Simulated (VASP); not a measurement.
## HfC: single point with PBE

HfC:

```xyz
2
Lattice="0.0000 2.3250 2.3250 2.3250 0.0000 2.3250 2.3250 2.3250 0.0000" Properties=species:S:1:pos:R:3 pbc="T T T"
Hf    2.3250    2.3250    2.3250
C     0.0000    0.0000    0.0000
```

| Quantity | Value |
| --- | --- |
| Program | VASP 6.6.1 |
| Task | single point |
| Functional | PBE |
| Potentials or basis | VASP PAW PBE potentials, recommended |
| Cutoff | 200 eV |
| k mesh | 12 × 12 × 12 |
| Occupations | gaussian, width 0.1 eV |
| Spin | no spin polarisation |

| Property | Result |
| --- | --- |
| Pressure | -24.2 GPa |
| Band gap on the k mesh | none (metal or under the smearing width) |

Levels at points of the mesh, in eV from the Fermi level:
| k point | band 4 | band 5 | band 6 | band 7 | band 8 | band 9 | band 10 | band 11 |
| --- | --- | --- | --- | --- | --- | --- | --- | --- |
| (0.00, 0.00, 0.00) | -12.69 | 0.97 | 0.97 | 0.97 | 1.30 | 1.30 | 1.30 | 3.30 |
| (0.50, 0.00, 0.00) | -9.07 | -6.27 | -3.05 | -3.05 | 5.29 | 5.29 | 5.75 | 6.39 |
| (0.50, 0.50, 0.00) | -10.87 | -2.67 | -1.86 | 0.03 | 0.03 | 5.25 | 6.73 | 6.73 |

Run time: 4.9 s on 1 thread of AMD EPYC 9R45 96-Core Processor (Zen 5) (shared host), peak memory 0.08 GiB.

Caveat: so large a pressure means that the cell lies far from this level's equilibrium, or that cutoff or potentials fall short. The run has no spin-orbit coupling, so splittings on Hf are missing.

Checking the settings:

A setting needs another look in the VASP run above. ENCUT = 200 eV lies below the default cutoff (ENMAX) of the C potential. An incomplete basis shows most in the stress, where it acts as a false pressure (Pulay stress), and so also in a relaxed cell. The usual choice for stresses is about 1.3 times the largest ENMAX.

The run was repeated with this line in the INCAR, and nothing else changed:

```
ENCUT = 520
```

|  | first run | second run |
| --- | --- | --- |
| pressure (GPa) | -24.21 | -0.42 |

With the change the pressure rises by 23.79 GPa. As far as this setting goes, the second run's values are the better ones. The other settings and the input cell are as before, and weren't tested. The first pressure is no guide to how far the cell lies from equilibrium.

Both runs used VASP 6.6.1, the later one in a build with local bug fixes that don't change this comparison. The second took 15 s on one core of an Intel Xeon 6975P-C, on a shared host.

Launch command:

```sh
cat potpaw_PBE.64/Hf_pv/POTCAR potpaw_PBE.64/C/POTCAR > POTCAR
mpirun -np 1 vasp_std > vasp.out
```
